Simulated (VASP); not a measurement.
# TaN (Fm-3m) in VASP: further runs

Aim: see how the results for TaN move with the level of theory and the settings. Levels: LDA, PBEsol+U. Tasks: vibrations by perturbation theory, elastic constants, single point.

Program: VASP 6.6.1. These are calculated values, not measurements. Logs are shortened: lines on timing, memory, paths and dates and some standing lists are left out, and cuts for length are marked.

### 1 The cell of the first run

Symmetry: Fm-3m, No. 225, cubic system. The conventional cell has a = 4.423 Å, b = 4.423 Å, c = 4.423 Å, α = 90.00°, β = 90.00°, γ = 90.00°. Ta (site symmetry m-3m) has 6 N at 2.21 Å within 2.9 Å. Within 2.9 Å of N (site symmetry m-3m) lie 6 Ta at 2.21 Å.

### 2 Vibrations by perturbation theory, LDA

Contents of INCAR:

```
SYSTEM = TaN
PREC = Accurate
ENCUT = 520
EDIFF = 1E-8
ISMEAR = -1
SIGMA = 0.05
LREAL = .False.
LASPH = .True.
NELM = 80
ALGO = Normal
ISIF = 2
LWAVE = .False.
LCHARG = .False.
GGA = CA
IBRION = 8
NSW = 1
```

Contents of KPOINTS:

```
regular mesh
0
Gamma
  7 7 7
  0 0 0
```

Contents of POSCAR:

```
TaN
1.0
    0.0000000000      2.2113230000      2.2113230000
    2.2113230000      0.0000000000      2.2113230000
    2.2113230000      2.2113230000      0.0000000000
Ta N
1 1
Direct
    0.5000000000      0.5000000000      0.5000000000
    0.0000000000      0.0000000000      0.0000000000
```

Potentials or basis: VASP PAW LDA potentials, release 64 (Ta_pv, N).

Run with:

```
> cat potpaw_LDA.64/Ta_pv/POTCAR potpaw_LDA.64/N/POTCAR > POTCAR
> mpirun -np 1 vasp_std > vasp.out
```

OUTCAR:

```text
SYSTEM = TaN
   PREC = Accurate
   ENCUT = 520
   EDIFF = 1E-8
   ISMEAR = -1
   LREAL = .False.
   LASPH = .True.
   NELM = 80
   ISIF = 2
   GGA = CA
   IBRION = 8
   NSW = 1

 ion  position               nearest neighbor table
   1  0.500  0.500  0.500-   2 2.21   2 2.21   2 2.21   2 2.21   2 2.21   2 2.21
   2  0.000  0.000  0.000-   1 2.21   1 2.21   1 2.21   1 2.21   1 2.21   1 2.21

  LATTYP: Found a face centered cubic cell.
 ALAT       =     4.4226460000

  Lattice vectors:

 A1 = (   0.0000000000,   2.2113230000,   2.2113230000)
 A2 = (   2.2113230000,   0.0000000000,   2.2113230000)
 A3 = (   2.2113230000,   2.2113230000,   0.0000000000)

Analysis of symmetry for initial positions (statically):
=====================================================================
 Subroutine PRICEL returns:
 Original cell was already a primitive cell.

 Routine SETGRP: Setting up the symmetry group for a
 face centered cubic supercell.

 Subroutine GETGRP returns: Found 48 space group operations
 (whereof 48 operations were pure point group operations)
 out of a pool of 48 trial point group operations.

The static configuration has the point symmetry O_h .

Analysis of symmetry for dynamics (positions and initial velocities):
=====================================================================
 Subroutine PRICEL returns:
 Original cell was already a primitive cell.

 Routine SETGRP: Setting up the symmetry group for a
 face centered cubic supercell.

 Subroutine GETGRP returns: Found 48 space group operations
 (whereof 48 operations were pure point group operations)
 out of a pool of 48 trial point group operations.

The dynamic configuration has the point symmetry O_h .

 Subroutine INISYM returns: Found 48 space group operations
 (whereof 48 operations are pure point group operations),
 and found     1 'primitive' translations

----------------------------------------------------------------------------------------

[... 452 lines left out ...]

 VOLUME and BASIS-vectors are now :
 -----------------------------------------------------------------------------
  energy-cutoff  :      520.00
  volume of cell :       21.63
      direct lattice vectors                 reciprocal lattice vectors
     0.000000000  2.211323000  2.211323000    -0.226108985  0.226108985  0.226108985
     2.211323000  0.000000000  2.211323000     0.226108985 -0.226108985  0.226108985
     2.211323000  2.211323000  0.000000000     0.226108985  0.226108985 -0.226108985

 POSITION                                       TOTAL-FORCE (eV/Angst)
 -----------------------------------------------------------------------------------
      2.21132      2.21132      2.21132         0.000000      0.000000      0.000000
      0.00000      0.00000      0.00000        -0.000000     -0.000000     -0.000000
 -----------------------------------------------------------------------------------
    total drift:                                0.000000     -0.000000     -0.000000

  FREE ENERGIE OF THE ION-ELECTRON SYSTEM (eV)
  ---------------------------------------------------
  free  energy   TOTEN  =       -24.1254477822 eV

  energy  without entropy=      -24.1138310916  energy(sigma->0) =      -24.11963944

[... ionic steps 2 to 3 ...]

--------------------------------------- Ionic step        4  -------------------------------------------

------------------------ aborting loop because EDIFF is reached ----------------------------------------

[... ionic steps 5 to 6 ...]

--------------------------------------- Ionic step        7  -------------------------------------------

 Free energy of the ion-electron system (eV)
  ---------------------------------------------------
  ---------------------------------------------------
  free energy    TOTEN  =        -0.23133625 eV

  energy without entropy =       -0.23133625

------------------------ aborting loop because EDIFF is reached ----------------------------------------

 INTERNAL STRAIN TENSOR  FOR ION    2  DIRECTION 1   (eV/Angst):
 -----------------------------------------------------------------------------
     1.41295  0.00000  0.00000
     0.00000 -0.70594 -0.00000
     0.00000 -0.00000 -0.70594

 INTERNAL STRAIN TENSOR FOR ION    2 for displacements in x,y,z  (eV/Angst):
          X           Y           Z          XY          YZ          ZX
  --------------------------------------------------------------------------------
  x     0.00000     0.00000     0.00000     0.00000     0.00000     0.00000
  y     0.00000     0.00000     0.00000     0.00000     0.00000     0.00000
  z     0.00000     0.00000     0.00000     0.00000     0.00000     0.00000

 SECOND DERIVATIVES (NOT SYMMETRIZED)
 ------------------------------------
               1X          1Y          1Z          2X          2Y          2Z
  1X    -2.530164    0.000000    0.000000    2.530164    0.000000    0.000000
  1Y     0.000000   -2.530164    0.000000    0.000000    2.530164    0.000000
  1Z     0.000000    0.000000   -2.530164    0.000000    0.000000    2.530164
  2X     2.533209    0.000000    0.000000   -2.533209    0.000000    0.000000
  2Y     0.000000    2.533209    0.000000    0.000000   -2.533209    0.000000
  2Z     0.000000    0.000000    2.533209    0.000000    0.000000   -2.533209

 Eigenvectors and eigenvalues of the dynamical matrix
 ----------------------------------------------------

   1 f  =    6.901946 THz    43.366207 2PiTHz  230.224145 cm-1    28.544143 meV
             X         Y         Z           dx          dy          dz
      2.211323  2.211323  2.211323     0.000000    0.267841    0.000000
      0.000000  0.000000  0.000000     0.000000   -0.963463    0.000000
[... 21 lines left out ...]
   6 f/i=    0.001071 THz     0.006730 2PiTHz    0.035728 cm-1     0.004430 meV
             X         Y         Z           dx          dy          dz
      2.211323  2.211323  2.211323     0.000000    0.000000    0.963463
      0.000000  0.000000  0.000000     0.000000    0.000000    0.267841

--------------------------------------------------------------------------------------------------------

 ELASTIC MODULI CONTR FROM IONIC RELAXATION (kBar)
 Direction    XX          YY          ZZ          XY          YZ          ZX
 --------------------------------------------------------------------------------
 XX           0.0000      0.0000      0.0000      0.0000      0.0000      0.0000
 YY           0.0000      0.0000      0.0000      0.0000      0.0000      0.0000
 ZZ           0.0000      0.0000      0.0000      0.0000      0.0000      0.0000
 XY           0.0000      0.0000      0.0000      0.0000      0.0000      0.0000
 YZ           0.0000      0.0000      0.0000      0.0000      0.0000      0.0000
 ZX           0.0000      0.0000      0.0000      0.0000      0.0000      0.0000
 --------------------------------------------------------------------------------
```

Run time: 36 s. Hardware: 1 thread of AMD EPYC 7R13 (Zen 3), shared host; peak memory 0.13 GiB.

What came out:

- Highest phonon frequency at Γ, LO-TO splitting left out: 230 cm⁻¹

Phonon frequencies in cm⁻¹ (negative: imaginary):
```
              q point        frequencies
(0.000, 0.000, 0.000)  0 0 0 230 230 230
```

Caveat: the cell wasn't relaxed at this level first, which shifts response properties; spin-orbit coupling is left out, which moves the levels of the heavy elements.

### 3 Elastic constants, LDA

Contents of INCAR:

```
SYSTEM = TaN
  ALGO = Normal
  EDIFF = 1E-8
  ENCUT = 600
  IBRION = 6
  ISIF = 3
  ISMEAR = -1
  LASPH = .True.
  LCHARG = .False.
  LREAL = .False.
  LWAVE = .False.
  NBANDS = 15
  NELM = 100
  NFREE = 2
  NSW = 1
  POTIM = 0.015
  PREC = Accurate
  SIGMA = 0.05
```

Contents of KPOINTS:

```
k-points
0
Gamma
  7 7 7
  0 0 0
```

POSCAR is that of step 2.

Potentials or basis: VASP PAW LDA potentials, release 64 (Ta_pv, N).

Run with:

```
> cat potpaw_LDA.64/Ta_pv/POTCAR potpaw_LDA.64/N/POTCAR > POTCAR
> mpirun -np 1 vasp_std > vasp.out
```

Run time: 3 min. Hardware: 1 thread of Intel Xeon Platinum 8488C (Sapphire Rapids), shared host; peak memory 0.21 GiB.

The run converged. Its results:

```
Elastic constants C11, C12, C44                         : 653, 131, -7 GPa
Voigt bulk modulus                                      : 305 GPa
Highest phonon frequency at Γ, LO-TO splitting left out : 232 cm⁻¹
```

Phonon frequencies in cm⁻¹ (negative: imaginary):
```csv
q point,frequencies
"(0.000, 0.000, 0.000)",0 0 0 232 232 232
```

Elastic tensor in Voigt notation (GPa, in the Cartesian axes of the cell as first typed):
```
653 131 131   0   0   0
131 653 131   0   0   0
131 131 653   0   0   0
  0   0   0  -7   0   0
  0   0   0   0  -7   0
  0   0   0   0   0  -7
```

Clamped-ion elastic tensor (GPa):
```
653 131 131   0   0   0
131 653 131   0   0   0
131 131 653   0   0   0
  0   0   0  -7   0   0
  0   0   0   0  -7   0
  0   0   0   0   0  -7
```

Pressure term: the cell is under a tension of 15.6 GPa (a pressure of −15.6 GPa), the mean of the first three numbers on the first "in kB" line of OUTCAR. That line isn't among those quoted here. By the convention of its IBRION = 6 tables, VASP leaves the pressure out of the nine constants of the upper-left block (C11, C12, …, C33). The slopes of stress against strain, which give the moduli and decide stability, include it. So 15.6 GPa was taken from those nine, and the others, such as C44, are unchanged. That makes C11 653 GPa in place of 669, and the Voigt bulk modulus 305 GPa in place of 321.

Caveat: the cell is under stress, which shifts elastic constants; the elastic tensor has a negative eigenvalue, so either the cell is unstable as it stands or the mesh is too thin; spin-orbit coupling is left out, which moves the levels of the heavy elements.

### 4 Single point, PBEsol+U, non-collinear spin, zero start, spin-orbit coupling (volume scaled by 0.8)

Contents of INCAR:

```
PREC = Accurate
ENCUT = 520
EDIFF = 1E-7
ISMEAR = -1
SIGMA = 0.02
LREAL = False
LASPH = True
NELM = 150
ALGO = Normal
ISIF = 2
LWAVE = False
LCHARG = False
LNONCOLLINEAR = True
MAGMOM = 0 0 0 0 0 0
LORBIT = 11
LSORBIT = True
GGA_COMPAT = False
LORBMOM = True
LMAXMIX = 4
LDAU = True
LDAUTYPE = 2
LDAUL = 2 -1
LDAUU = 4 0
LDAUJ = 0 0
LDAUPRINT = 1
GGA = PS
NBANDS = 28
```

Contents of KPOINTS:

```
Automatic mesh
0
Gamma
  7 7 7
```

Contents of POSCAR:

```
TaN
1.0
    0.0000000000      2.0528104300      2.0528104300
    2.0528104300      0.0000000000      2.0528104300
    2.0528104300      2.0528104300      0.0000000000
Ta N
1 1
Direct
    0.5000000000      0.5000000000      0.5000000000
    0.0000000000      0.0000000000      0.0000000000
```

Potentials or basis: VASP PAW PBE potentials, release 64 (Ta_pv, N).

Run with:

```
> cat potpaw_PBE.64/Ta_pv/POTCAR potpaw_PBE.64/N/POTCAR > POTCAR
> mpirun -np 1 vasp_ncl > vasp.out
```

OUTCAR:

```text
PREC = Accurate
   ENCUT = 520
   EDIFF = 1E-7
   ISMEAR = -1
   LREAL = False
   LASPH = True
   NELM = 150
   ISIF = 2
   LNONCOLLINEAR = True
   LORBIT = 11
   LSORBIT = True
   GGA = PS

 ion  position               nearest neighbor table
   1  0.500  0.500  0.500-   2 2.05   2 2.05   2 2.05   2 2.05   2 2.05   2 2.05
   2  0.000  0.000  0.000-   1 2.05   1 2.05   1 2.05   1 2.05   1 2.05   1 2.05

  LATTYP: Found a face centered cubic cell.
 ALAT       =     4.1056208600

  Lattice vectors:

 A1 = (   0.0000000000,   2.0528104300,   2.0528104300)
 A2 = (   2.0528104300,   0.0000000000,   2.0528104300)
 A3 = (   2.0528104300,   2.0528104300,   0.0000000000)

Analysis of symmetry for initial positions (statically):
=====================================================================
 Subroutine PRICEL returns:
 Original cell was already a primitive cell.

 Routine SETGRP: Setting up the symmetry group for a
 face centered cubic supercell.

 Subroutine GETGRP returns: Found 48 space group operations
 (whereof 48 operations were pure point group operations)
 out of a pool of 48 trial point group operations.

The static configuration has the point symmetry O_h .

Analysis of symmetry for dynamics (positions and initial velocities):
=====================================================================
 Subroutine PRICEL returns:
 Original cell was already a primitive cell.

 Routine SETGRP: Setting up the symmetry group for a
 face centered cubic supercell.

 Subroutine GETGRP returns: Found 48 space group operations
 (whereof 48 operations were pure point group operations)
 out of a pool of 48 trial point group operations.

The dynamic configuration has the point symmetry O_h .

Analysis of structural, dynamic, and magnetic symmetry:
=====================================================================
 Subroutine PRICEL returns:
 Original cell was already a primitive cell.

 Routine SETGRP: Setting up the symmetry group for a
 face centered cubic supercell.

 Subroutine GETGRP returns: Found 48 space group operations
 (whereof 48 operations were pure point group operations)
 out of a pool of 48 trial point group operations.

The overall configuration has the point symmetry O_h .

 Subroutine INISYM returns: Found 48 space group operations
 (whereof 48 operations are pure point group operations),
 and found     1 'primitive' translations

----------------------------------------------------------------------------------------

                                     Primitive cell

  volume of cell :      17.3012

  direct lattice vectors                    reciprocal lattice vectors
     0.000000000  2.052810430  2.052810430    -0.243568521  0.243568521  0.243568521
     2.052810430  0.000000000  2.052810430     0.243568521 -0.243568521  0.243568521
     2.052810430  2.052810430  0.000000000     0.243568521  0.243568521 -0.243568521
[... 811 lines left out ...]

  FORCE on cell =-STRESS in cart. coord.  units (eV):
  Direction    XX          YY          ZZ          XY          YZ          ZX
  --------------------------------------------------------------------------------------
  -------------------------------------------------------------------------------------
  Total       13.5858578     13.5858578     13.5858578      0.0000000      0.0000000     -0.0000000
  in kB     1258.1172408   1258.1172408   1258.1172408      0.0000000      0.0000000     -0.0000000
  external PRESSURE =    1258.1172408 kB  Pullay stress =       0.0000000 kB

 VOLUME and BASIS-vectors are now :
 -----------------------------------------------------------------------------
  energy-cutoff  :      520.00
  volume of cell :       17.30
      direct lattice vectors                 reciprocal lattice vectors
     0.000000000  2.052810430  2.052810430    -0.243568521  0.243568521  0.243568521
     2.052810430  0.000000000  2.052810430     0.243568521 -0.243568521  0.243568521
     2.052810430  2.052810430  0.000000000     0.243568521  0.243568521 -0.243568521

 POSITION                                       TOTAL-FORCE (eV/Angst)
 -----------------------------------------------------------------------------------
      2.05281      2.05281      2.05281         0.000000     -0.000000      0.000000
      0.00000      0.00000      0.00000        -0.000000      0.000000     -0.000000
 -----------------------------------------------------------------------------------
    total drift:                               -0.000000     -0.000000     -0.000000

  FREE ENERGIE OF THE ION-ELECTRON SYSTEM (eV)
  ---------------------------------------------------
  free  energy   TOTEN  =       -18.8320935785 eV

  energy  without entropy=      -18.8315664528  energy(sigma->0) =      -18.83183002

 orbital moment (x)

 # of ion     p       d       tot
 ----------------------------------------
  1         0.000   0.000   0.000
  2         0.000   0.000   0.000
 ----------------------------------------
            0.000   0.000   0.000

 orbital moment (y)

 # of ion     p       d       tot
 ----------------------------------------
  1         0.000   0.000   0.000
  2         0.000   0.000   0.000
 ----------------------------------------
            0.000   0.000   0.000

 orbital moment (z)

 # of ion     p       d       tot
 ----------------------------------------
  1         0.000   0.000   0.000
  2         0.000   0.000   0.000
 ----------------------------------------
            0.000   0.000   0.000

 Spin-Orbit-Coupling matrix elements

 Ion:    1  E_soc:     -1.3158611
 l=   1
     0.0000000    -0.1999581    -0.1999581
    -0.1999581     0.0000000    -0.1999581
    -0.1999581    -0.1999581     0.0000000
 l=   2
     0.0000000    -0.0067422     0.0000000    -0.0067422    -0.0126098
    -0.0067422     0.0000000    -0.0094574    -0.0067422    -0.0031525
     0.0000000    -0.0094574     0.0000000    -0.0094574     0.0000000
    -0.0067422    -0.0067422    -0.0094574     0.0000000    -0.0031525
    -0.0126098    -0.0031525     0.0000000    -0.0031525     0.0000000
 l=   3
     0.0000000     0.0000000     0.0000000     0.0000000     0.0000000     0.0000000     0.0000000
     0.0000000     0.0000000     0.0000000     0.0000000     0.0000000     0.0000000     0.0000000
     0.0000000     0.0000000     0.0000000     0.0000000     0.0000000     0.0000000     0.0000000
     0.0000000     0.0000000     0.0000000     0.0000000     0.0000000     0.0000000     0.0000000
     0.0000000     0.0000000     0.0000000     0.0000000     0.0000000     0.0000000     0.0000000
     0.0000000     0.0000000     0.0000000     0.0000000     0.0000000     0.0000000     0.0000000
     0.0000000     0.0000000     0.0000000     0.0000000     0.0000000     0.0000000     0.0000000

 Ion:    2  E_soc:     -0.0005228
 l=   1
     0.0000000    -0.0000871    -0.0000871
    -0.0000871     0.0000000    -0.0000871
    -0.0000871    -0.0000871     0.0000000
 l=   2
     0.0000000     0.0000000     0.0000000     0.0000000     0.0000000
     0.0000000     0.0000000     0.0000000     0.0000000     0.0000000
     0.0000000     0.0000000     0.0000000     0.0000000     0.0000000
     0.0000000     0.0000000     0.0000000     0.0000000     0.0000000
     0.0000000     0.0000000     0.0000000     0.0000000     0.0000000
 l=   3
     0.0000000     0.0000000     0.0000000     0.0000000     0.0000000     0.0000000     0.0000000
     0.0000000     0.0000000     0.0000000     0.0000000     0.0000000     0.0000000     0.0000000
     0.0000000     0.0000000     0.0000000     0.0000000     0.0000000     0.0000000     0.0000000
     0.0000000     0.0000000     0.0000000     0.0000000     0.0000000     0.0000000     0.0000000
     0.0000000     0.0000000     0.0000000     0.0000000     0.0000000     0.0000000     0.0000000
     0.0000000     0.0000000     0.0000000     0.0000000     0.0000000     0.0000000     0.0000000
     0.0000000     0.0000000     0.0000000     0.0000000     0.0000000     0.0000000     0.0000000

 total charge

# of ion       s       p       d       tot
------------------------------------------
    1        0.351   6.381   2.694   9.426
    2        1.250   2.728   0.000   3.978
--------------------------------------------------
tot          1.601   9.109   2.694  13.405

 magnetization (x)

# of ion       s       p       d       tot
------------------------------------------
    1        0.000  -0.000   0.000   0.000
    2        0.000  -0.000   0.000  -0.000
--------------------------------------------------
tot          0.000  -0.000   0.000  -0.000

 magnetization (y)

# of ion       s       p       d       tot
------------------------------------------
    1        0.000   0.000   0.000   0.000
    2        0.000  -0.000   0.000  -0.000
--------------------------------------------------
tot          0.000  -0.000   0.000  -0.000

 magnetization (z)

# of ion       s       p       d       tot
------------------------------------------
    1        0.000  -0.000   0.000  -0.000
    2        0.000   0.000   0.000   0.000
--------------------------------------------------
tot          0.000   0.000   0.000   0.000
```

Run time: 28 s. Hardware: 1 thread of Intel Xeon Platinum 8259CL at 2.50GHz (Skylake/Cascade Lake), shared host; peak memory 0.2 GiB.

What came out:

```yaml
Free_energy: -18.8321 eV
Pressure: 125.8 GPa
Net_moment: 0.00 μB per cell
Valence_electrons_inside_the_program's_atomic_spheres: Ta 9.43; N 3.98
```

Moments on the atoms (μB; x, y, z):
```
Ta  0.00 0.00 0.00
N   0.00 0.00 0.00
```

Caveat: the k points lie up to 0.38 Å⁻¹ apart; the PAW data sets were made with another functional, which shifts forces and pressure a little. The state reached can hang on the start; a lower one may exist.

Refining the calculation:

The output of one of the VASP runs behind these results (TaN, LDA, 7×7×7 mesh) holds a warning:

```
Your highest band is occupied at some k-points! Unless you are
performing a calculation for an insulator or semiconductor, without
unoccupied bands, you have included TOO FEW BANDS!! Please increase
the parameter NBANDS in file INCAR to ensure that the highest band
is unoccupied at all k-points. It is always recommended to include
a few unoccupied bands to accelerate the convergence of
molecular-dynamics runs (even for insulators or semiconductors),
since the presence of unoccupied bands improves wavefunction
prediction and helps to suppress 'band-crossings'.
```

With 12 bands the highest one wasn't always empty. A run without an empty band can't tell whether further states should be occupied, and if they should, its results are off.

The run was repeated with this line in the INCAR, all else as before:

```
NBANDS = 18
```

The warning no longer appears.

|  | first run | second run |
| --- | --- | --- |
| lowest mode of the calculated cell (cm⁻¹) | 0 | 0 |
| highest mode of the calculated cell (cm⁻¹) | 230 | 230 |

Here the values hardly move, which could only be known by checking.

Both runs used VASP 6.6.1, the later one in a build with local bug fixes. The second took 22 s on one core of an Intel Xeon 6975P-C, on a shared host.
